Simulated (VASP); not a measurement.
## Moments of BaFe2S3 against U

Aim: follow the moments of BaFe2S3 as U grows. The starting structure is a measured crystal structure from the Crystallography Open Database. The reference starts from antiferromagnetic moments, in one pattern that fits into this cell.

Calculated with VASP 6.6.1; Kohn-Sham DFT with plane waves and PAW; PBEsol, PBEsol+U (Fe d 2 eV), PBEsol+U (Fe d 4 eV) and PBEsol+U (Fe d 6 eV).

### 1. The starting structure

Symmetry: Cmcm, No. 63, orthorhombic system. The conventional cell has a = 8.784 Å, b = 11.219 Å, c = 5.286 Å, α = 90.00°, β = 90.00°, γ = 90.00°. Ba has 10 S at 3.29 to 3.92 Å and 4 Fe at 3.92 Å nearest. Fe has 4 S at 2.27 to 2.29 Å nearest. Nearest to S lie 4 Fe at 2.29 Å and 2 Ba at 3.46 Å. S has 2 Fe at 2.27 Å and 4 Ba at 3.29 to 3.92 Å nearest. Farther neighbours and most contacts between anions are not listed.

### 2. Run with PBEsol

PBEsol restores the gradient expansion of exchange and is tuned for the cells of solids.

File INCAR:

```
SYSTEM = BaFe2S3
PREC = Accurate
ENCUT = 400
EDIFF = 1E-06
NELM = 150
ISMEAR = 1
SIGMA = 0.15
LREAL = .FALSE.
ALGO = Normal
GGA = PS
NBANDS = 62
ISPIN = 2
MAGMOM = 0 0 3 -3 3 -3 0 0 0 0 0 0
LMAXMIX = 4
LORBIT = 11
LWAVE = .FALSE.
LCHARG = .FALSE.
KPAR = 8
```

File POSCAR:

```
BaFe2S3
1.0
    4.3917500000     -5.6095000000      0.0000000000
    4.3917500000      5.6095000000      0.0000000000
    0.0000000000      0.0000000000      5.2860000000
Ba Fe S
2 4 6
Direct
    0.6859000000      0.3141000000      0.7500000000
    0.3141000000      0.6859000000      0.2500000000
    0.8464000000      0.8464000000      0.5000000000
    0.1536000000      0.1536000000      0.0000000000
    0.1536000000      0.1536000000      0.5000000000
    0.8464000000      0.8464000000      0.0000000000
    0.1147000000      0.8853000000      0.7500000000
    0.8853000000      0.1147000000      0.2500000000
    0.4158000000      0.1694000000      0.2500000000
    0.5842000000      0.8306000000      0.7500000000
    0.1694000000      0.4158000000      0.7500000000
    0.8306000000      0.5842000000      0.2500000000
```

File KPOINTS:

```
Automatic mesh
0
Gamma
4 4 6
0 0 0
```

PAW data sets: Ba_sv, Fe and S (PBE family, release 64).

Launch:

```console
mpirun -np 8 vasp_std
```

The log of the run:

```text
[banner, memory and clock lines left out]
running    8 mpi-ranks, on    1 nodes
 distrk:  each k-point on    1 cores,    8 groups
 distr:  one band on    1 cores,    1 groups

 POSCAR found type information on POSCAR BaFeS
 POSCAR found :  3 types and      12 ions
|                                                                             |
|           W    W    AA    RRRRR   N    N  II  N    N   GGGG   !!!           |
|           W    W   A  A   R    R  NN   N  II  NN   N  G    G  !!!           |
|           W    W  A    A  R    R  N N  N  II  N N  N  G       !!!           |
|           W WW W  AAAAAA  RRRRR   N  N N  II  N  N N  G  GGG   !            |
|           WW  WW  A    A  R   R   N   NN  II  N   NN  G    G                |
|           W    W  A    A  R    R  N    N  II  N    N   GGGG   !!!           |
|                                                                             |
|     For optimal performance we recommend to set                             |
|       NCORE = 2 up to number-of-cores-per-socket                            |
|     NCORE specifies how many cores store one orbital (NPAR=cpu/NCORE).      |
|     This setting can greatly improve the performance of VASP for DFT.       |
|     The default, NCORE=1 might be grossly inefficient on modern             |
|     multi-core architectures or massively parallel machines. Do your [...]  |
|     Unfortunately you need to use the default for GW and RPA                |
|     calculations (for HF NCORE is supported but not extensively tested      |
|     yet).                                                                   |
|                                                                             |

|                                                                             |
|               ----> ADVICE to this user running VASP <----                  |
|                                                                             |
|     You enforced a specific xc type in the INCAR file but a different       |
|     [... a line on the potential file left out ...]
|     I HOPE YOU KNOW WHAT YOU ARE DOING!                                     |
|                                                                             |

 LDA part: xc-table for (Slater+PW92), standard interpolation
 POSCAR, INCAR and KPOINTS ok, starting setup
 FFT: planning ... GRIDC
 FFT: planning ... GRID_SOFT
 FFT: planning ... GRID
 WAVECAR not read
 entering main loop
       N       E                     dE             d eps       ncg     rms          rms(c)
DAV:   1     0.748542345559E+03    0.74854E+03   -0.29930E+04  6944   0.110E+03
DAV:   2     0.256862298087E+02   -0.72286E+03   -0.68659E+03  7060   0.313E+02
DAV:   3    -0.802671662339E+02   -0.10595E+03   -0.10149E+03  9952   0.132E+02
DAV:   4    -0.866226290615E+02   -0.63555E+01   -0.62842E+01 10088   0.348E+01
DAV:   5    -0.869342216849E+02   -0.31159E+00   -0.31101E+00 11720   0.670E+00    0.311E+01
DAV:   6    -0.103418125625E+03   -0.16484E+02   -0.16630E+02 10576   0.114E+02    0.658E+01
DAV:   7    -0.770292978349E+02    0.26389E+02   -0.78751E+01  9794   0.105E+02    0.135E+01
DAV:   8    -0.788545201658E+02   -0.18252E+01   -0.19147E+01  9576   0.149E+01    0.806E+00
DAV:   9    -0.784864975418E+02    0.36802E+00   -0.11860E+00 10752   0.100E+01    0.311E+00
DAV:  10    -0.784713309036E+02    0.15167E-01   -0.30183E-01 10696   0.269E+00    0.202E+00
DAV:  11    -0.784687655540E+02    0.25653E-02   -0.28765E-02 10472   0.766E-01    0.109E+00
DAV:  12    -0.784686316152E+02    0.13394E-03   -0.52169E-03 10240   0.575E-01    0.500E-01
DAV:  13    -0.784687557698E+02   -0.12415E-03   -0.17837E-03  9160   0.368E-01    0.249E-01
DAV:  14    -0.784688105926E+02   -0.54823E-04   -0.24958E-04 10416   0.112E-01    0.824E-02
DAV:  15    -0.784688148068E+02   -0.42142E-05   -0.11032E-04  9120   0.449E-02    0.315E-02
DAV:  16    -0.784688131923E+02    0.16145E-05   -0.17064E-05 10464   0.275E-02    0.186E-02
DAV:  17    -0.784688134157E+02   -0.22341E-06   -0.35609E-06  7096   0.111E-02
   1 F= -.78468813E+02 E0= -.78477089E+02  d E =0.248269E-01  mag=    -0.0000
```

It took 2.3 min on 8 MPI ranks of Intel Xeon Platinum 8488C (Sapphire Rapids), shared host; peak memory 5.1 GiB.

Lines that name or quote the potential files are left out of all logs, and their timing lines are given in words.

Parts of OUTCAR (step 2):

```text
ion  position               nearest neighbor table
   1  0.686  0.314  0.750-   9 3.29  12 3.29   9 3.29  12 3.29  11 3.35  10 3.35   8 3.46   8 3.46
                             3 3.92   6 3.92   4 3.92   5 3.92
   2  0.314  0.686  0.250-  10 3.29  11 3.29  10 3.29  11 3.29   9 3.35  12 3.35   7 3.46   7 3.46
                             3 3.92   6 3.92   4 3.92   5 3.92
   3  0.846  0.846  0.500-  10 2.27  12 2.27   7 2.29   8 2.29   6 2.64   6 2.64   5 2.70   1 3.92
                             2 3.92
   4  0.154  0.154  0.000-   9 2.27  11 2.27   7 2.29   8 2.29   5 2.64   5 2.64   6 2.70   2 3.92
                             1 3.92
   5  0.154  0.154  0.500-   9 2.27  11 2.27   7 2.29   8 2.29   4 2.64   4 2.64   3 2.70   2 3.92
                             1 3.92
   6  0.846  0.846  0.000-  10 2.27  12 2.27   7 2.29   8 2.29   3 2.64   3 2.64   4 2.70   1 3.92
                             2 3.92
   7  0.115  0.885  0.750-   3 2.29   4 2.29   5 2.29   6 2.29   2 3.46   2 3.46
   8  0.885  0.115  0.250-   3 2.29   4 2.29   5 2.29   6 2.29   1 3.46   1 3.46
   9  0.416  0.169  0.250-   4 2.27   5 2.27   1 3.29   1 3.29   2 3.35
  10  0.584  0.831  0.750-   3 2.27   6 2.27   2 3.29   2 3.29   1 3.35
  11  0.169  0.416  0.750-   4 2.27   5 2.27   2 3.29   2 3.29   1 3.35
  12  0.831  0.584  0.250-   3 2.27   6 2.27   1 3.29   1 3.29   2 3.35

  LATTYP: Found a base centered orthorhombic cell.
 ALAT       =     8.7835000000
 B/A-ratio  =     1.2772812660
 C/A-ratio  =     0.6018102123

 Subroutine GETGRP returns: Found  8 space group operations
 (whereof  4 operations were pure point group operations)

The static configuration has the point symmetry C_2h.
 The point group associated with its full space group is D_2h.

 Found     28 irreducible k-points:

   k-points           NKPTS =     28   k-points in BZ     NKDIM =     28   number of bands    NBANDS=     62

   dimension x,y,z NGX =    48 NGY =   48 NGZ =   36
   dimension x,y,z NGXF=    96 NGYF=   96 NGZF=   72

   ENCUT  =  400.0 eV  29.40 Ry    5.42 a.u.  11.62 11.62  8.62*2*pi/ulx,y,z

   NELECT =      88.0000    total number of electrons

 k-points in reciprocal lattice and weights: Automatic mesh
   0.00000000  0.00000000  0.00000000       0.010
   0.25000000 -0.00000000  0.00000000       0.042
   0.50000000 -0.00000000  0.00000000       0.021
   0.25000000  0.25000000  0.00000000       0.021
   0.50000000  0.25000000  0.00000000       0.042
  -0.25000000  0.25000000  0.00000000       0.021
   0.50000000  0.50000000  0.00000000       0.010
   0.00000000  0.00000000  0.16666667       0.021
   0.25000000 -0.00000000  0.16666667       0.083
[...]
-0.25000000  0.25000000  0.50000000       0.021
   0.50000000  0.50000000  0.50000000       0.010

 average (electrostatic) potential at core
       1 -35.8790       2 -35.8790       3 -45.2186       4 -45.2186       5 -45.2186
       6 -45.2186       7 -88.3587       8 -88.3587       9 -87.3841      10 -87.3841
      11 -87.3841      12 -87.3841

 E-fermi :   4.4130

 spin component 1
 k-point     1 :       0.0000    0.0000    0.0000
  band No.  band energies     occupation
    ...
     41       3.2107      1.00000
     42       3.2474      1.00000
     43       3.7985      1.00000
     44       4.2424      1.03413
     45       4.3247      0.91500
     46       4.5914     -0.03525
     47       4.8419     -0.00020
     48       5.0043     -0.00000
     49       5.0183     -0.00000
     50       5.0643     -0.00000
    ...

 k-point     2 :       0.2500   -0.0000    0.0000
  band No.  band energies     occupation
    ...
     40       3.0457      1.00000
     41       3.2042      1.00000
     42       3.2509      1.00000
     43       3.7851      1.00000
     44       4.2684      1.02093
     45       4.4398      0.35127
     46       4.6182     -0.03287
     47       4.7983     -0.00085
     48       4.8602     -0.00010
     49       4.9341     -0.00001
    ...

 k-point     3 :       0.5000   -0.0000    0.0000
  band No.  band energies     occupation
    ...
     40       2.9580      1.00000
     41       3.2001      1.00000
     42       3.2058      1.00000
     43       3.7725      1.00000
     44       4.2919      0.99197
     45       4.5306      0.01422
     46       4.6231     -0.03174
     47       4.7617     -0.00244
     48       4.7926     -0.00101
     49       4.9344     -0.00001
    ...

 k-point     4 :       0.2500    0.2500    0.0000
  band No.  band energies     occupation
    ...
     40       3.0023      1.00000
     41       3.1222      1.00000
     42       3.3064      1.00000
     43       3.7716      1.00000
     44       4.2997      0.97781
     45       4.5326      0.01065
     46       4.6702     -0.01792
     47       4.6958     -0.01137
     48       4.8279     -0.00033
     49       4.9412     -0.00000
    ...

 k-point     5 :       0.5000    0.2500    0.0000
  band No.  band energies     occupation
    ...
     40       2.9837      1.00000
     41       3.0958      1.00000
     42       3.2874      1.00000
     43       3.7799      1.00000
     44       4.2875      0.99877
     45       4.5441     -0.00662
     46       4.5844     -0.03431
     47       4.6641     -0.01968
     48       4.8286     -0.00032
     49       4.9484     -0.00000
    ...

 k-point     6 :      -0.2500    0.2500    0.0000
  band No.  band energies     occupation
    ...
     40       3.0881      1.00000
     41       3.0999      1.00000
     42       3.2801      1.00000
     43       3.7913      1.00000
     44       4.2758      1.01384
     45       4.4610      0.24393
     46       4.5781     -0.03268
     47       4.7027     -0.00993
     48       4.8811     -0.00005
     49       4.8851     -0.00004
    ...

  Total       -9.9643033     -9.1474719    -10.8932102      0.0000000     -0.0000000      0.0000000
  in kB      -61.2969129    -56.2720514    -67.0112236      0.0000000     -0.0000000      0.0000000
  external PRESSURE =     -61.5267293 kB  Pullay stress =       0.0000000 kB

  energy-cutoff  :      400.00
  volume of cell :      260.45
      direct lattice vectors                 reciprocal lattice vectors
     4.391750000 -5.609500000  0.000000000     0.113849832 -0.089134504  0.000000000
     4.391750000  5.609500000  0.000000000     0.113849832  0.089134504  0.000000000
     0.000000000  0.000000000  5.286000000     0.000000000  0.000000000  0.189178963

 POSITION                                       TOTAL-FORCE (eV/Angst)
 -----------------------------------------------------------------------------------
      4.39175     -2.08561      3.96450         0.000000     -0.097528     -0.000000
      4.39175      2.08561      1.32150         0.000000      0.097528      0.000000
      7.43435      0.00000      2.64300         0.234960      0.000000     -0.000000
      1.34915      0.00000      0.00000        -0.234960      0.000000      0.000000
      1.34915      0.00000      2.64300        -0.234960      0.000000      0.000000
      7.43435      0.00000      0.00000         0.234960      0.000000     -0.000000
      4.39175      4.32268      3.96450         0.000000      1.334746      0.000000
      4.39175     -4.32268      1.32150         0.000000     -1.334746     -0.000000
      2.57005     -1.38218      1.32150        -0.618300      0.560338     -0.000000
      6.21345      1.38218      3.96450         0.618300     -0.560338      0.000000
      2.57005      1.38218      3.96450        -0.618300     -0.560338      0.000000
      6.21345     -1.38218      1.32150         0.618300      0.560338     -0.000000
 -----------------------------------------------------------------------------------
    total drift:                                0.000000      0.000000     -0.000000

  FREE ENERGIE OF THE ION-ELECTRON SYSTEM (eV)
  ---------------------------------------------------
  free  energy   TOTEN  =       -78.4688134157 eV

  energy  without entropy=      -78.4936403121  energy(sigma->0) =      -78.47708905

 total charge
# of ion       s       p       d       tot
------------------------------------------
    1        1.991   5.593   0.234   7.817
    2        1.991   5.593   0.234   7.817
    3        0.399   0.505   6.301   7.205
    4        0.399   0.505   6.301   7.205
    5        0.399   0.505   6.301   7.205
    6        0.399   0.505   6.301   7.205
    7        1.331   2.315   0.000   3.646
    8        1.331   2.315   0.000   3.646
    9        1.326   2.360   0.000   3.687
   10        1.326   2.360   0.000   3.687
   11        1.326   2.360   0.000   3.687
   12        1.326   2.360   0.000   3.687
--------------------------------------------------
tot         13.547  27.276  25.671  66.493

 magnetization (x)
# of ion       s       p       d       tot
------------------------------------------
    1        0.000   0.000   0.000   0.000
    2        0.000   0.000   0.000   0.000
    3        0.012   0.035   2.289   2.336
    4       -0.012  -0.035  -2.289  -2.336
    5        0.012   0.035   2.289   2.336
    6       -0.012  -0.035  -2.289  -2.336
    7        0.000   0.000   0.000   0.000
    8        0.000   0.000   0.000   0.000
    9        0.000   0.000   0.000   0.000
   10        0.000   0.000   0.000   0.000
   11        0.000   0.000   0.000   0.000
   12        0.000   0.000   0.000   0.000
--------------------------------------------------
tot          0.000   0.000   0.000   0.000

[... 1 further part left out ...]
```

The run shows no gap at this level; if that holds and bands cross the Fermi level widely, this k-mesh is coarse for it. The PAW data sets were made with PBE, which is usual practice but a small mismatch for other functionals. At this level the cell is under a tension of 6.2 GPa, so at these settings it is away from equilibrium.

PBEsol: the moments inside the Fe spheres have a mean size of 2.34 μB, and the cell carries 0.00 μB, with no gap.

### 3. Run with PBEsol+U (Fe d 2 eV)

The U is chosen by hand, not computed for this crystal, and pushes the named shell towards whole occupations. Against step 2 the input has LDAU = .TRUE., LDAUTYPE = 2, LDAUL = -1 2 -1, LDAUU = 0 2 0, LDAUJ = 0 0 0, LDAUPRINT = 1 and LASPH = .TRUE..

INCAR: that of step 2 with these lines changed.

```diff
@@ -13,2 +13,9 @@
 MAGMOM = 0 0 3 -3 3 -3 0 0 0 0 0 0
+LDAU = .TRUE.
+LDAUTYPE = 2
+LDAUL = -1 2 -1
+LDAUU = 0 2 0
+LDAUJ = 0 0 0
+LDAUPRINT = 1
+LASPH = .TRUE.
 LMAXMIX = 4
```

POSCAR is that of step 2.

KPOINTS is that of step 2.

Launch:

```console
mpirun -np 8 vasp_std
```

The log of the run:

```text
[banner, memory and clock lines left out]
running    8 mpi-ranks, on    1 nodes
[...]
[... a notice as in an earlier step ...]

 [... a notice as in an earlier step ...]

 LDA part: xc-table for (Slater+PW92), standard interpolation
 POSCAR, INCAR and KPOINTS ok, starting setup
[...]
entering main loop
       N       E                     dE             d eps       ncg     rms          rms(c)
DAV:   1     0.753703436086E+03    0.75370E+03   -0.30026E+04  6944   0.111E+03
DAV:   2     0.339980909758E+02   -0.71971E+03   -0.68434E+03  7048   0.311E+02
DAV:   3    -0.727152201084E+02   -0.10671E+03   -0.10239E+03  9810   0.134E+02
DAV:   4    -0.792697282926E+02   -0.65545E+01   -0.64868E+01 10032   0.369E+01
[...]
DAV:  21    -0.723402564915E+02   -0.79302E-05   -0.49065E-05 10344   0.370E-02    0.910E-03
DAV:  22    -0.723402582659E+02   -0.17744E-05   -0.20864E-05  8372   0.222E-02    0.700E-03
DAV:  23    -0.723402592520E+02   -0.98614E-06   -0.35311E-06  6022   0.919E-03
   1 F= -.72340259E+02 E0= -.72344233E+02  d E =0.119212E-01  mag=     0.0000
```

It took 2.8 min on 8 MPI ranks; peak memory 5.1 GiB.

From OUTCAR (step 3):

```text
  Total       -2.5227739     -3.0728293     -2.5178408      0.0000000      0.0000000      0.0000000
  in kB      -15.5192236    -18.9029725    -15.4888773      0.0000000      0.0000000      0.0000000
  external PRESSURE =     -16.6370245 kB  Pullay stress =       0.0000000 kB

 POSITION                                       TOTAL-FORCE (eV/Angst)
 -----------------------------------------------------------------------------------
      4.39175     -2.08561      3.96450        -0.000000     -0.080703      0.000000
      4.39175      2.08561      1.32150        -0.000000      0.080703     -0.000000
      7.43435      0.00000      2.64300         0.109681      0.000000      0.000000
      1.34915      0.00000      0.00000        -0.109681      0.000000      0.000000
      1.34915      0.00000      2.64300        -0.109681      0.000000      0.000000
      7.43435      0.00000      0.00000         0.109681      0.000000      0.000000
      4.39175      4.32268      3.96450        -0.000000      0.207564      0.000000
      4.39175     -4.32268      1.32150        -0.000000     -0.207564      0.000000
      2.57005     -1.38218      1.32150        -0.114711      0.178145      0.000000
      6.21345      1.38218      3.96450         0.114711     -0.178145     -0.000000
      2.57005      1.38218      3.96450        -0.114711     -0.178145      0.000000
      6.21345     -1.38218      1.32150         0.114711      0.178145      0.000000
 -----------------------------------------------------------------------------------
    total drift:                                0.000000      0.000000     -0.000000

  FREE ENERGIE OF THE ION-ELECTRON SYSTEM (eV)
  ---------------------------------------------------
  free  energy   TOTEN  =       -72.3402592520 eV

  energy  without entropy=      -72.3521804207  energy(sigma->0) =      -72.34423297

 magnetization (x)
# of ion       s       p       d       tot
------------------------------------------
    1        0.000   0.000   0.000   0.000
    2        0.000   0.000   0.000   0.000
    3        0.019   0.042   2.878   2.938
    4       -0.019  -0.042  -2.878  -2.938
    5        0.019   0.042   2.878   2.938
    6       -0.019  -0.042  -2.878  -2.938
    7        0.000   0.000   0.000   0.000
    8        0.000   0.000   0.000   0.000
    9        0.000   0.000   0.000   0.000
   10        0.000   0.000   0.000   0.000
   11        0.000   0.000   0.000   0.000
   12        0.000   0.000   0.000   0.000
--------------------------------------------------
tot          0.000   0.000   0.000   0.000

[... 2 parts as in an earlier step ...]

[... 1 further part left out ...]
[key lines of the parts left out:]
E-fermi :   4.4426
```

PBEsol+U (Fe d 2 eV): the moments inside the Fe spheres have a mean size of 2.94 μB, and the cell carries 0.00 μB, with a gap of 0.27 eV on the mesh.

### Rerun: a metal's smearing on a cell with a gap

The input of the single point in step 3 has Methfessel-Paxton smearing (ISMEAR = 1) with a width of 0.15 eV, which is meant for metals. Its occupations overshoot, going below zero and above one, so in a cell with a gap it can move charge between the band edges and put the Fermi level inside a band.

The rerun has a narrow Gaussian smearing. Changes to INCAR:

```diff
-ISMEAR = 1
+ISMEAR = 0
-SIGMA = 0.15
+SIGMA = 0.01
```

Started by `mpirun -np 8 vasp_std`, it ends with:

```text
DAV:  21    -0.723451136025E+02   -0.82468E-05   -0.73505E-05 10288   0.434E-02    0.103E-02
DAV:  22    -0.723451165926E+02   -0.29901E-05   -0.89859E-06  7690   0.146E-02    0.561E-03
DAV:  23    -0.723451174430E+02   -0.85037E-06   -0.43503E-06  4672   0.955E-03
   1 F= -.72345117E+02 E0= -.72345117E+02  d E =-.273991E-65  mag=    -0.0000
```

Before and after:

| run | ISMEAR | SIGMA (eV) | energy (eV) | gap (eV) | pressure (GPa) | largest force (eV/Å) | wall time |
| --- | --- | --- | --- | --- | --- | --- | --- |
| first run | 1 | 0.15 | -72.3442 | 0.270 | -1.66 | 0.212 | 2.8 min |
| the same again | 1 | 0.15 | -72.3442 | 0.270 | -1.66 | 0.212 | 3.3 min |
| test | 0 | 0.02 | -72.3451 | 0.269 | -1.65 | 0.214 | 3.4 min |
| rerun | 0 | 0.01 | -72.3451 | 0.269 | -1.65 | 0.214 | 3.6 min |

The last step of the series changes these results by at most 0.0001 eV, 0.01 GPa and 0.001 eV/Å, which is about how well the rerun is converged in this setting. The first run was on 8 MPI ranks of Intel Xeon Platinum 8488C (Sapphire Rapids), shared host. The new runs used another build of VASP 6.6.1, on 8 MPI ranks of AMD EPYC (Zen 4) in a virtual machine, shared host.

The energy goes from -72.3442 to -72.3451 eV and the largest force goes from 0.212 to 0.214 eV/Å (+0.8 %). The other numbers above are still those of the first settings.

(Part 1 of 2 ends here.)

[Lines on the potential files, build, host, timing and source positions are cut from VASP's logs without a mark.]

[Logs are printed without paths, hosts, clocks, repeated set-up lines and the standing remarks that a program may print on its own settings, such as how far it seeks lower states.]

[Hosts, paths, dates, database ids (printed as entryN), source tags and the programs' standing remarks are cut or masked in the printed files.]
